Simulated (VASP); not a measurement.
# BeB (P-6m2) in VASP: notebook, part 2 of 2

VASP 6.6.1.

## Step 4: Single point, PBE

The input, INCAR:

```
SYSTEM = BeB
PREC = Accurate
ENCUT = 520
EDIFF = 1E-6
ISMEAR = 0
SIGMA = 0.1
LREAL = .FALSE.
LASPH = .TRUE.
NELM = 80
ALGO = Normal
ISIF = 2
LWAVE = .FALSE.
LCHARG = .FALSE.
GGA = PE
NBANDS = 16
```

The input, KPOINTS:

```
Automatic mesh
0
G
  18 18 4
  0 0 0
```

The input, POSCAR:

```
BeB
1.0
    2.2735895495      0.0000000000      0.0000000000
   -1.1367947747      1.9689863076      0.0000000000
    0.0000000000      0.0000000000      9.4693127345
Be B
3 3
Direct
    0.0000000000      0.0000000000      0.6657811202
    0.0000000000      0.0000000000      0.0000000000
    0.0000000000      0.0000000000      0.3342188798
    0.3333333333      0.6666666667      0.8340436443
    0.3333333333      0.6666666667      0.1659563557
    0.6666666667      0.3333333333      0.5000000000
```

Potentials or basis: VASP PAW PBE potentials, release 64 (Be, B).

Run with:

```console
> cat potpaw_PBE.64/Be/POTCAR potpaw_PBE.64/B/POTCAR > POTCAR
> mpirun -np 1 vasp_std > vasp.out
```

OUTCAR:

```text
SYSTEM = BeB
   PREC = Accurate
   ENCUT = 520
   EDIFF = 1E-6
   ISMEAR = 0
   LREAL = .FALSE.
   LASPH = .TRUE.
   NELM = 80
   ISIF = 2
   GGA = PE

 ion  position               nearest neighbor table
   1  0.000  0.000  0.666-   6 2.05   6 2.05   6 2.05   4 2.06   4 2.06   4 2.06
   2  0.000  0.000  0.000-   4 2.05   5 2.05   4 2.05   5 2.05   4 2.05   5 2.05
   3  0.000  0.000  0.334-   6 2.05   6 2.05   6 2.05   5 2.06   5 2.06   5 2.06
   4  0.333  0.667  0.834-   2 2.05   2 2.05   2 2.05   1 2.06   1 2.06   1 2.06
   5  0.333  0.667  0.166-   2 2.05   2 2.05   2 2.05   3 2.06   3 2.06   3 2.06
   6  0.667  0.333  0.500-   1 2.05   3 2.05   1 2.05   3 2.05   1 2.05   3 2.05

  LATTYP: Found a hexagonal cell.
 ALAT       =     2.2735895495
 C/A-ratio  =     4.1649174261

  Lattice vectors:

 A1 = (   2.2735895495,   0.0000000000,   0.0000000000)
 A2 = (  -1.1367947747,   1.9689863076,   0.0000000000)
 A3 = (   0.0000000000,   0.0000000000,   9.4693127345)

Analysis of symmetry for initial positions (statically):
=====================================================================
 Subroutine PRICEL returns:
[... 180 lines left out ...]
 E-fermi :   7.8827     XC(G=0): -11.5868

 val. band max:        7.8423946299   @ k =   0.2778   0.1111   0.5000
 cond. band min:       7.8877959615   @ k =   0.3333   0.2222   0.0000
 fundamental gap:      0.0454013316
 Fermi energy:         7.8827442769

 k-point     1 :       0.0000    0.0000    0.0000
  band No.  band energies     occupation
      1      -6.7047      2.00000
      2      -5.6402      2.00000
      3      -5.6372      2.00000
      4      -1.0195      2.00000
      5      -0.9161      2.00000
      6       2.8913      2.00000
[... 433 lines left out ...]
      3       0.5723      2.00000
      4       2.8254      2.00000
      5       3.2805      2.00000
      6       3.2887      2.00000
[... 8 lines left out ...]
     15      14.6271      0.00000
     16      15.0092      0.00000

 [... further k-points ...]
[... 5 lines left out ...]
  --------------------------------------------------------------------------------------
  -------------------------------------------------------------------------------------
  Total        0.0242061      0.0242061      0.0579353      0.0000000     -0.0000000     -0.0000000
  in kB        0.9148754      0.9148754      2.1896796      0.0000000     -0.0000000     -0.0000000
  external PRESSURE =       1.3398101 kB  Pullay stress =       0.0000000 kB

 VOLUME and BASIS-vectors are now :
 -----------------------------------------------------------------------------
  energy-cutoff  :      520.00
  volume of cell :       42.39
      direct lattice vectors                 reciprocal lattice vectors
     2.273589550  0.000000000  0.000000000     0.439833127  0.253937774  0.000000000
    -1.136794775  1.968986308  0.000000000     0.000000000  0.507875548  0.000000000
     0.000000000  0.000000000  9.469312735     0.000000000  0.000000000  0.105604285

 POSITION                                       TOTAL-FORCE (eV/Angst)
 -----------------------------------------------------------------------------------
      0.00000      0.00000      6.30449         0.000000      0.000000      0.006454
      0.00000      0.00000      0.00000         0.000000      0.000000      0.000000
      0.00000      0.00000      3.16482         0.000000      0.000000     -0.006454
     -0.00000      1.31266      7.89782        -0.000000     -0.000000     -0.001034
     -0.00000      1.31266      1.57149        -0.000000     -0.000000      0.001034
      1.13679      0.65633      4.73466        -0.000000      0.000000      0.000000
 -----------------------------------------------------------------------------------
    total drift:                                0.000000     -0.000000     -0.000000

  FREE ENERGIE OF THE ION-ELECTRON SYSTEM (eV)
  ---------------------------------------------------
  free  energy   TOTEN  =       -27.5713301013 eV

  energy  without entropy=      -27.5635657339  energy(sigma->0) =      -27.56744792
```

OSZICAR:

```text
N       E                     dE             d eps       ncg     rms          rms(c)
DAV:   1     0.143527412754E+02    0.14353E+02   -0.62770E+03  3552   0.803E+02
DAV:   2    -0.264127792842E+02   -0.40766E+02   -0.37342E+02  4840   0.152E+02
DAV:   3    -0.277892386504E+02   -0.13765E+01   -0.13372E+01  4976   0.244E+01
DAV:   4    -0.278002104951E+02   -0.10972E-01   -0.10955E-01  4408   0.224E+00
DAV:   5    -0.278003297688E+02   -0.11927E-03   -0.11927E-03  5032   0.195E-01    0.356E+00
DAV:   6    -0.276417832278E+02    0.15855E+00   -0.23367E-01  4960   0.324E+00    0.213E+00
DAV:   7    -0.275958580397E+02    0.45925E-01   -0.12426E-01  4896   0.225E+00    0.133E+00
DAV:   8    -0.275713011121E+02    0.24557E-01   -0.50390E-02  4872   0.150E+00    0.111E-01
DAV:   9    -0.275714040969E+02   -0.10298E-03   -0.54192E-03  4344   0.468E-01    0.592E-02
DAV:  10    -0.275713422750E+02    0.61822E-04   -0.12355E-04  4768   0.745E-02    0.305E-02
DAV:  11    -0.275713310705E+02    0.11204E-04   -0.29771E-05  4768   0.349E-02    0.706E-03
DAV:  12    -0.275713301013E+02    0.96923E-06   -0.38143E-06  4480   0.124E-02
   1 F= -.27571330E+02 E0= -.27567448E+02  d E =-.776437E-02
```

stdout:

```text
POSCAR found type information on POSCAR BeB
 POSCAR found :  2 types and       6 ions
 scaLAPACK will be used
 LDA part: xc-table for (Slater+PW92), standard interpolation
 POSCAR, INCAR and KPOINTS ok, starting setup
 FFT: planning ... GRIDC
 FFT: planning ... GRID_SOFT
 FFT: planning ... GRID
 WAVECAR not read
 entering main loop
```

Run time: 58 s. Hardware: 1 thread of Intel Xeon Platinum 8259CL at 2.50GHz (Skylake/Cascade Lake), shared host; peak memory 0.19 GiB.

Results:

```yaml
Free_energy: -27.5713 eV
Pressure: 0.1 GPa
Largest_force: 0.006 eV/Å
```

Forces on the atoms (eV/Å):
```
Be   0.000  0.000  0.006
Be   0.000  0.000  0.000
Be   0.000  0.000 -0.006
B    0.000  0.000 -0.001
B    0.000  0.000  0.001
B    0.000  0.000  0.000
```

Stress tensor (GPa, compression positive):
```
0.09 0.00 0.00
0.00 0.09 0.00
0.00 0.00 0.22
```

Levels at points of the mesh, in eV from the Fermi level:
| k point | band 3 | band 4 | band 5 | band 6 | band 7 | band 8 | band 9 | band 10 | band 11 | band 12 |
| --- | --- | --- | --- | --- | --- | --- | --- | --- | --- | --- |
| (0.00, 0.00, 0.00) | -13.52 | -8.90 | -8.80 | -4.99 | 1.73 | 8.32 | 8.38 | 10.24 | 10.24 | 10.62 |
| (0.50, 0.00, 0.00) | -6.60 | -6.31 | -5.77 | -5.61 | -1.98 | -1.96 | 0.44 | 1.90 | 4.29 | 5.17 |
| (0.00, 0.00, 0.50) | -12.88 | -10.08 | -6.59 | -6.47 | 3.88 | 4.05 | 10.25 | 10.25 | 10.58 | 10.58 |
| (0.50, 0.00, 0.50) | -6.52 | -6.39 | -5.82 | -4.93 | -3.48 | -0.48 | 0.25 | 2.35 | 3.77 | 4.11 |

## Step 5: Relaxation of cell and atoms, PBE

This run uses another cell than the first one, of 7.78 Å³/atom, 1.102 times its volume.

The input, INCAR:

```
SYSTEM = BeB
  ALGO = Normal
  EDIFF = 1E-7
  EDIFFG = -0.04
  ENCUT = 600
  GGA = PE
  IBRION = 2
  ISIF = 3
  ISMEAR = 0
  LASPH = .True.
  LCHARG = .False.
  LREAL = .False.
  LWAVE = .False.
  NELM = 80
  NSW = 90
  PREC = Accurate
  SIGMA = 0.1
```

The input, KPOINTS:

```
k-points
0
Gamma
  12 12 2
  0 0 0
```

The input, POSCAR:

```
BeB
1.0
    2.3871950800      0.0000000000      0.0000000000
   -1.1935975400      2.0673715800      0.0000000000
    0.0000000000      0.0000000000      9.4534336700
Be B
3 3
Direct
    0.0000000000      0.0000000000      0.6666666700
    0.0000000000      0.0000000000      0.0000000000
    0.0000000000      0.0000000000      0.3333333300
    0.3333333300      0.6666666700      0.8333333300
    0.3333333300      0.6666666700      0.1666666700
    0.6666666700      0.3333333300      0.5000000000
```

Potentials or basis: VASP PAW PBE potentials, release 64 (Be, B).

Run with:

```console
> cat potpaw_PBE.64/Be/POTCAR potpaw_PBE.64/B/POTCAR > POTCAR
> mpirun -np 1 vasp_std > vasp.out
```

OUTCAR:

```text
SYSTEM = BeB
   EDIFF = 1E-7
   EDIFFG = -0.04
   ENCUT = 600
   GGA = PE
   IBRION = 2
   ISIF = 3
   ISMEAR = 0
   LASPH = .True.
   LREAL = .False.
   NELM = 80
   NSW = 90
   PREC = Accurate

 ion  position               nearest neighbor table
   1  0.000  0.000  0.667-   4 2.09   4 2.09   4 2.09   6 2.09   6 2.09   6 2.09
   2  0.000  0.000  0.000-   4 2.09   5 2.09   4 2.09   5 2.09   4 2.09   5 2.09
   3  0.000  0.000  0.333-   5 2.09   5 2.09   5 2.09   6 2.09   6 2.09   6 2.09
   4  0.333  0.667  0.833-   1 2.09   1 2.09   1 2.09   2 2.09   2 2.09   2 2.09
   5  0.333  0.667  0.167-   3 2.09   3 2.09   3 2.09   2 2.09   2 2.09   2 2.09
   6  0.667  0.333  0.500-   1 2.09   3 2.09   1 2.09   3 2.09   1 2.09   3 2.09

  LATTYP: Found a hexagonal cell.
 ALAT       =     2.3871950800
 C/A-ratio  =     3.9600591293

  Lattice vectors:

 A1 = (   2.3871950800,   0.0000000000,   0.0000000000)
 A2 = (  -1.1935975400,   2.0673715800,   0.0000000000)
[... 401 lines left out ...]
 Fermi energy:         7.8724760227

 k-point     1 :       0.0000    0.0000    0.0000
  band No.  band energies     occupation
      1      -6.7060      2.00000
      2      -5.6539      2.00000
      3      -5.6419      2.00000
      4      -1.0461      2.00000
      5      -0.9346      2.00000
      6       2.8422      2.00000
      7       9.5213      0.00000
      8      16.0730      0.00000
      9      16.1484      0.00000
     10      18.2157      0.00000
     11      18.2157      0.00000
[... 309 lines left out ...]
 k-point    24 :       0.3333    0.0000    0.5000
  band No.  band energies     occupation
      1      -3.1523      2.00000
      2      -2.9265      2.00000
      3      -1.5336      2.00000
      4       0.7837      2.00000
      5       4.3354      2.00000
      6       4.3574      2.00000
      7       7.6690      1.99598
      8       7.8267      1.48255
      9       9.1268      0.00000
     10      12.7975      0.00000
     11      14.1982      0.00000

 [... further k-points ...]
[... 5 lines left out ...]
  --------------------------------------------------------------------------------------
  -------------------------------------------------------------------------------------
  Total        0.0023031      0.0023031     -0.0056995      0.0000000     -0.0000000      0.0000000
  in kB        0.0871525      0.0871525     -0.2156791      0.0000000     -0.0000000      0.0000000
  external PRESSURE =      -0.0137913 kB  Pullay stress =       0.0000000 kB
[... 21 lines left out ...]
  FREE ENERGIE OF THE ION-ELECTRON SYSTEM (eV)
  ---------------------------------------------------
  free  energy   TOTEN  =       -27.5971180063 eV

  energy  without entropy=      -27.5897172804  energy(sigma->0) =      -27.59341764

 reached required accuracy - stopping structural energy minimisation
```

CONTCAR:

```text
BeB
   1.00000000000000
     2.2689749113949267   -0.0000000000000000    0.0000000000000000
    -1.1344874556974633    1.9649899112031739   -0.0000000000000000
     0.0000000000000000   -0.0000000000000000    9.4962317579604996
  Be              B
     3     3
Direct
     0.0000000000000000    0.0000000000000000    0.6655797710887521
     0.0000000000000000    0.0000000000000000    0.0000000000000000
     0.0000000000000000    0.0000000000000000    0.3344202289112479
     0.3333333300000021    0.6666666699999979    0.8339657880576985
     0.3333333300000021    0.6666666699999979    0.1660342119423015
     0.6666666699999979    0.3333333300000021    0.5000000000000000

  0.00000000E+00  0.00000000E+00  0.00000000E+00
  0.00000000E+00  0.00000000E+00  0.00000000E+00
  0.00000000E+00  0.00000000E+00  0.00000000E+00
  0.00000000E+00  0.00000000E+00  0.00000000E+00
  0.00000000E+00  0.00000000E+00  0.00000000E+00
  0.00000000E+00  0.00000000E+00  0.00000000E+00
```

Wall time 88 s (1 thread of Intel Xeon Platinum 8259CL at 2.50GHz (Skylake/Cascade Lake), shared host); peak memory 0.18 GiB.

Results:

```yaml
Free_energy: -27.5971 eV
Relaxed_volume: 7.06 Å³/atom
Relaxed_cell: a = 2.269 Å, b = 2.269 Å, c = 9.496 Å, α = 90.00°, β = 90.00°, γ = 120.00°
Space_group_after_relaxing_to_0.05_Å: P-6m2 (No. 187)
Energy_gained_by_relaxing: 39.0 meV/atom
Ionic_steps: 6
Pressure_after_relaxing: 0.0 GPa
Largest_force_after_relaxing: 0.022 eV/Å
```

Forces on the atoms (eV/Å):
```
Be   0.000  0.000 -0.014
Be   0.000  0.000  0.000
Be   0.000  0.000  0.014
B    0.000  0.000 -0.022
B    0.000  0.000  0.022
B    0.000  0.000  0.000
```

Step by step:
```
step  energy change (eV)  largest force (eV/Å)  pressure (GPa)  volume (Å³)
   1              0.0000                0.1879          -10.88        46.65
   2             -0.2098                0.0749           -1.86        43.17
   3             -0.2244                0.0712            1.67        42.10
   4             -0.2334                0.0692           -0.22        42.36
   5             -0.2339                0.0685            0.09        42.31
   6             -0.2342                0.0216            0.00        42.34
```

Final structure:
```yaml
crystal:
  lattice:
    - [2.26897, 0.00000, 0.00000]
    - [-1.13449, 1.96499, 0.00000]
    - [0.00000, 0.00000, 9.49623]
  atoms:
    - { symbol: Be, position: [0.00000, 0.00000, 0.66558] }
    - { symbol: Be, position: [0.00000, 0.00000, 0.00000] }
    - { symbol: Be, position: [0.00000, 0.00000, 0.33442] }
    - { symbol: B, position: [0.33333, 0.66667, 0.83397] }
    - { symbol: B, position: [0.33333, 0.66667, 0.16603] }
    - { symbol: B, position: [0.66667, 0.33333, 0.50000] }
```

Caveat: the bands computed are all filled at some k points, so no gap is given.

## Step 6: Overview

```tsv
task	cell	k mesh	cutoff (eV)	gap on the mesh (eV)	pressure (GPa)	largest force (eV/Å)
single point	a = 2.270, b = 2.270, c = 9.494 Å, angles 90.0, 90.0, 120.0°, 6 atoms	12 × 12 × 2	520	none	0.0	0.01
single point	a = 2.387, b = 2.387, c = 9.453 Å, angles 90.0, 90.0, 120.0°, 6 atoms	12 × 12 × 2	520	none	-10.9	0.19
single point	a = 2.274, b = 2.274, c = 9.469 Å, angles 90.0, 90.0, 120.0°, 6 atoms	18 × 18 × 4	520	none	0.1	0.01
relaxation of cell and atoms	relaxed from a = 2.387, b = 2.387, c = 9.453 Å, angles 90.0, 90.0, 120.0°, 6 atoms	12 × 12 × 2	600	-	0.0	0.02
```

Alike in all rows: level PBE; potentials or basis VASP PAW PBE potentials, release 64 (Be, B); no spin polarisation; smearing gaussian 0.1 eV.

Caveats: the bands computed are all filled at some k points, so no gap is given (some runs).

Absolute energies hang on the potentials; compare differences alone.

Checking the settings:

The output of one of the VASP runs behind these results (BeB, PBE, 12×12×2 mesh) holds a warning:

```
Your highest band is occupied at some k-points! Unless you are
performing a calculation for an insulator or semiconductor, without
unoccupied bands, you have included TOO FEW BANDS!! Please increase
the parameter NBANDS in file INCAR to ensure that the highest band
is unoccupied at all k-points. It is always recommended to include
a few unoccupied bands to accelerate the convergence of
molecular-dynamics runs (even for insulators or semiconductors),
since the presence of unoccupied bands improves wavefunction
prediction and helps to suppress 'band-crossings'.
```

With 11 bands the highest one wasn't always empty. A run without an empty band can't tell whether further states should be occupied, and if they should, its results are off.

The run was repeated with this line in the INCAR, all else as before:

```
NBANDS = 17
```

The warning no longer appears.

|  | first run | second run |
| --- | --- | --- |
| energy per atom, σ → 0 (eV) | -4.5989 | -4.5989 |
| relaxed volume per atom (Å³) | 7.06 | 7.06 |
| relaxed length of the first cell vector (Å) | 2.269 | 2.269 |
| relaxed length of the third cell vector (Å) | 9.496 | 9.496 |

Here the values hardly move, which could only be known by checking.

Both runs used VASP 6.6.1, the later one in a build with local bug fixes. The second took 57 s on one core of an Intel Xeon 6975P-C, on a shared host.
